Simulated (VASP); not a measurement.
# TiAl5 (P3m1) in VASP: further runs, part 2 of 2

VASP 6.6.1.

### Step 4. Single point, PBE

This run uses another cell than the first one, of 16.65 Å³/atom.

Input file INCAR:

```
  PREC = Accurate
  ENCUT = 520
  EDIFF = 1E-6
  ISMEAR = 0
  SIGMA = 0.1
  LREAL = False
  LASPH = True
  NELM = 60
  ALGO = Fast
  ISIF = 2
  LWAVE = False
  LCHARG = False
  GGA = PE
  NBANDS = 22
```

Input file KPOINTS:

```
regular mesh
0
Gamma
  18 18 4
```

Input file POSCAR:

```
TiAl5
1.0
    2.8701169299      0.0000000000      0.0000000000
   -1.4350584650      2.4855941732      0.0000000000
    0.0000000000      0.0000000000     14.0002967759
Ti Al
1 5
Direct
    0.6666666667      0.3333333333      0.3396243803
    0.0000000000      0.0000000000      0.0071927645
    0.3333333333      0.6666666667      0.1761047913
    0.3333333333      0.6666666667      0.5021933563
    0.6666666667      0.3333333333      0.6685039302
    0.3333333333      0.6666666667      0.8386034372
```

The run is started by

```bash
$ cat potpaw_PBE.64/Ti_sv/POTCAR potpaw_PBE.64/Al/POTCAR > POTCAR
$ mpirun -np 1 vasp_std > vasp.out
```

Wall time 13 min (1 thread of Intel Xeon Platinum 8488C (Sapphire Rapids), shared host); peak memory 0.43 GiB.

It converged, with:

- Free energy: -26.9625 eV
- Pressure: -0.1 GPa
- Band gap on the k mesh: zero (an odd number of electrons rules out a gap without spin polarisation)

Forces on the atoms (eV/Å):
```
Ti   0.000  0.000 -0.001
Al   0.000  0.000  0.002
Al   0.000  0.000 -0.002
Al   0.000  0.000  0.003
Al   0.000  0.000 -0.001
Al   0.000  0.000  0.000
```

Levels at points of the mesh, in eV from the Fermi level:
```
           k point  band 10  band 11  band 12  band 13  band 14  band 15  band 16  band 17
(0.00, 0.00, 0.00)    -3.73    -3.21    -0.68     1.15     1.15     1.56     2.57     2.57
(0.50, 0.00, 0.00)    -3.28    -2.86    -1.97    -1.70    -0.78    -0.39    -0.08     1.80
(0.00, 0.00, 0.50)    -4.94    -1.93    -1.24     1.15     1.15     1.21     2.57     2.57
(0.50, 0.00, 0.50)    -3.30    -2.72    -2.20    -1.59    -1.21    -0.04     0.66     1.06
```

### Step 5. Relaxation of cell and atoms, PBE

This run uses another cell than the first one, of 16.60 Å³/atom.

Input file INCAR:

```
PREC = Accurate
ENCUT = 600
EDIFF = 1E-6
ISMEAR = 0
SIGMA = 0.1
LREAL = False
LASPH = True
NELM = 100
ALGO = Fast
ISIF = 3
LWAVE = False
LCHARG = False
GGA = PE
IBRION = 2
NSW = 100
EDIFFG = -0.01
```

KPOINTS is that of step 4.

Input file POSCAR:

```
TiAl5
1.0
    2.8643190692      0.0000000000      0.0000000000
   -1.4321595346      2.4805730785      0.0000000000
    0.0000000000      0.0000000000     14.0196596277
Ti Al
1 5
Direct
    0.6666666667      0.3333333333      0.3395679730
    0.0000000000      0.0000000000      0.0071195161
    0.3333333333      0.6666666667      0.1748718051
    0.3333333333      0.6666666667      0.5027626760
    0.6666666667      0.3333333333      0.6686774184
    0.3333333333      0.6666666667      0.8392232712
```

The run is started by

```bash
$ cat potpaw_PBE.64/Ti_sv/POTCAR potpaw_PBE.64/Al/POTCAR > POTCAR
$ mpirun -np 1 vasp_std > vasp.out
```

Wall time 52 min (1 thread of Intel Xeon Platinum 8488C (Sapphire Rapids), shared host); peak memory 0.47 GiB.

Results (log left out):

* Free energy: -26.9627 eV
* Relaxed volume: 16.64 Å³/atom
* Relaxed cell: a = 2.870 Å, b = 2.870 Å, c = 13.997 Å, α = 90.00°, β = 90.00°, γ = 120.00°
* Space group after relaxing (to 0.1 Å): P3m1 (No. 156)
* Energy gained by relaxing: 0.3 meV/atom
* Ionic steps: 11
* Pressure after relaxing: 0.0 GPa
* Largest force after relaxing: 0.004 eV/Å

Forces on the atoms (eV/Å):
```
Ti   0.000  0.000  0.002
Al   0.000  0.000  0.001
Al   0.000  0.000  0.004
Al   0.000  0.000 -0.001
Al   0.000  0.000 -0.004
Al   0.000  0.000 -0.002
```

Step by step:
| step | energy change (eV) | largest force (eV/Å) | pressure (GPa) | volume (Å³) |
| --- | --- | --- | --- | --- |
| 1 | 0.0000 | 0.0988 | 0.07 | 99.61 |
| 2 | -0.0010 | 0.0605 | 0.02 | 99.71 |
| 3 | -0.0013 | 0.0428 | -0.01 | 99.76 |
| 4 | -0.0014 | 0.0245 | -0.06 | 99.85 |
| 5 | -0.0014 | 0.0202 | -0.05 | 99.82 |
| 6 | -0.0015 | 0.0117 | 0.01 | 99.74 |
| 7 | -0.0015 | 0.0130 | 0.08 | 99.67 |
| 8 | -0.0016 | 0.0139 | 0.05 | 99.73 |
| 9 | -0.0016 | 0.0152 | 0.02 | 99.77 |
| 10 | -0.0016 | 0.0111 | 0.00 | 99.80 |
| 11 | -0.0016 | 0.0040 | -0.05 | 99.84 |

Final structure:
```yaml
crystal:
  lattice:
    - [2.87000, 0.00000, 0.00000]
    - [-1.43500, 2.48549, 0.00000]
    - [0.00000, 0.00000, 13.99679]
  atoms:
    - { symbol: Ti, position: [0.66667, 0.33333, 0.33955] }
    - { symbol: Al, position: [0.00000, 0.00000, 0.00716] }
    - { symbol: Al, position: [0.33333, 0.66667, 0.17599] }
    - { symbol: Al, position: [0.33333, 0.66667, 0.50224] }
    - { symbol: Al, position: [0.66667, 0.33333, 0.66862] }
    - { symbol: Al, position: [0.33333, 0.66667, 0.83867] }
```

Levels at points of the mesh, in eV from the Fermi level:
| k point | band 9 | band 10 | band 11 | band 12 | band 13 | band 14 | band 15 | band 16 | band 17 |
| --- | --- | --- | --- | --- | --- | --- | --- | --- | --- |
| (0.00, 0.00, 0.00) | -6.61 | -3.73 | -3.21 | -0.68 | 1.15 | 1.15 | 1.56 | 2.57 | 2.57 |
| (0.50, 0.00, 0.00) | -3.81 | -3.29 | -2.86 | -1.97 | -1.70 | -0.78 | -0.39 | -0.08 | 1.86 |
| (0.00, 0.00, 0.50) | -5.80 | -4.94 | -1.93 | -1.23 | 1.15 | 1.15 | 1.22 | 2.57 | 2.57 |
| (0.50, 0.00, 0.50) | -3.72 | -3.30 | -2.72 | -2.20 | -1.59 | -1.21 | -0.04 | 0.66 | 1.06 |

Caveat: the highest band isn't always empty, so the run may have too few bands.

### Step 6. The runs side by side

```tsv
task	spin	cell	k mesh	cutoff (eV)	gap on the mesh (eV)	pressure (GPa)	relaxed volume (Å³/atom)	largest force (eV/Å)
relaxation of cell and atoms	off	relaxed from a = 3.026, b = 3.026, c = 12.662 Å, angles 90.0, 90.0, 120.0°, 6 atoms, atomic positions A	6 × 6 × 2	600	none	0.0	16.66	0.01
single point	collinear	a = 2.864, b = 2.864, c = 14.020 Å, angles 90.0, 90.0, 120.0°, 6 atoms, atomic positions B	6 × 6 × 2	520	none	0.2	-	0.01
single point	off	a = 2.870, b = 2.870, c = 14.000 Å, angles 90.0, 90.0, 120.0°, 6 atoms, atomic positions C	18 × 18 × 4	520	none	-0.1	-	-
relaxation of cell and atoms	off	relaxed from a = 2.864, b = 2.864, c = 14.020 Å, angles 90.0, 90.0, 120.0°, 6 atoms, atomic positions B	18 × 18 × 4	600	-	0.0	16.64	-
```

Alike in all rows: level PBE; potentials or basis VASP PAW PBE potentials, release 64 (Ti_sv, Al); smearing gaussian 0.1 eV.

Caveats: some runs use coarse meshes; the highest band isn't always empty, so the run may have too few bands (at least some runs).

Total energies depend on the potentials used, so only differences within one code and one set of settings carry meaning.

Follow-up:

There is a warning in the output of one of the VASP runs behind these results (TiAl5, PBE, 18×18×4 mesh):

```
Your highest band is occupied at some k-points! Unless you are
performing a calculation for an insulator or semiconductor, without
unoccupied bands, you have included TOO FEW BANDS!! Please increase
the parameter NBANDS in file INCAR to ensure that the highest band
is unoccupied at all k-points. It is always recommended to include
a few unoccupied bands to accelerate the convergence of
molecular-dynamics runs (even for insulators or semiconductors),
since the presence of unoccupied bands improves wavefunction
prediction and helps to suppress 'band-crossings'.
```

With 17 bands the highest one wasn't always empty. A run without an empty band can't tell whether further states should be occupied, and if they should, its results are off.

The run was repeated with this line in the INCAR, all else as before:

```
NBANDS = 24
```

The warning no longer appears.

|  | first run | second run |
| --- | --- | --- |
| energy per atom, σ → 0 (eV) | -4.4921 | -4.4921 |
| relaxed volume per atom (Å³) | 16.64 | 16.63 |
| relaxed length of the first cell vector (Å) | 2.870 | 2.869 |
| relaxed length of the third cell vector (Å) | 13.997 | 13.997 |

Here the values hardly move, which could only be known by checking.

Both runs used VASP 6.6.1, the later one in a build with local bug fixes. The second took 33 min on one core of an Intel Xeon Platinum 8259CL, on a shared host.
